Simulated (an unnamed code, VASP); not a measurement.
## Two plane-wave programs on Mg2WO4

```
CELL_PARAMETERS angstrom
0.00000 4.01071 4.01071
4.01071 0.00000 4.01071
4.01071 4.01071 0.00000
ATOMIC_POSITIONS crystal
Mg 0.00000 0.00000 0.00000
Mg 0.25000 0.25000 0.25000
W 0.50000 0.50000 0.50000
O 0.62874 0.11377 0.62874
O 0.62874 0.62874 0.62874
O 0.11377 0.62874 0.62874
O 0.62874 0.62874 0.11377
```

Alike in both runs: functional PBE; k mesh 8 × 8 × 8; occupations gaussian, width 0.1 eV; no spin polarisation.

The unnamed code relaxed the structure, and its values are those at the end. VASP's run is a single point on that final structure, the one shown.

|  | VASP | unnamed code |
| --- | --- | --- |
| version | VASP 6.6.1 | unnamed code |
| potentials or method | VASP PAW PBE potentials, release 64 (Mg_sv, W_sv, O), cutoff 600 eV | scalar-relativistic, plane waves, PAW |
| valence electrons in the cell | 58 | 58 |

|  | VASP | unnamed code | unnamed code less VASP |
| --- | --- | --- | --- |
| gap on the k mesh at the Fermi level (eV) | none | none | - |
| rms of the force components (eV/Å) | 0.185 | 0.001 | -0.1838 |

A gap of «none» marks a metal or a gap that the smearing closes. One of these differences is far larger than is usual between the two programs; its cause wasn't traced.

Spin-orbit coupling is off throughout. Noted on VASP's run: the cutoff is short for stress, so the pressure is rough.

Checking the settings:

A setting needs another look in the VASP run above. ENCUT = 600 eV leaves little margin over the default cutoff (ENMAX) of the Mg_sv potential. An incomplete basis shows most in the stress, where it acts as a false pressure (Pulay stress), and so also in a relaxed cell. The usual choice for stresses is about 1.3 times the largest ENMAX.

The run was repeated with this line in the INCAR, and nothing else changed:

```
ENCUT = 650
```

|  | first run | second run |
| --- | --- | --- |
| pressure (GPa) | 1.01 | 0.86 |
| largest force on an atom (eV/Å) | 0.423 | 0.421 |

Here the changes are small in absolute terms, which could only be known by checking.

Both runs used VASP 6.6.1, the later one in a build with local bug fixes that don't change this comparison.

Command lines:

- VASP: `mpirun -np 1 vasp_std > vasp.out`
- unnamed code: `dft run input.yaml --threads 1 --pin off --max-ram 2048MiB --backend cpu --events-out ev --progress --plain --runs-dir out`
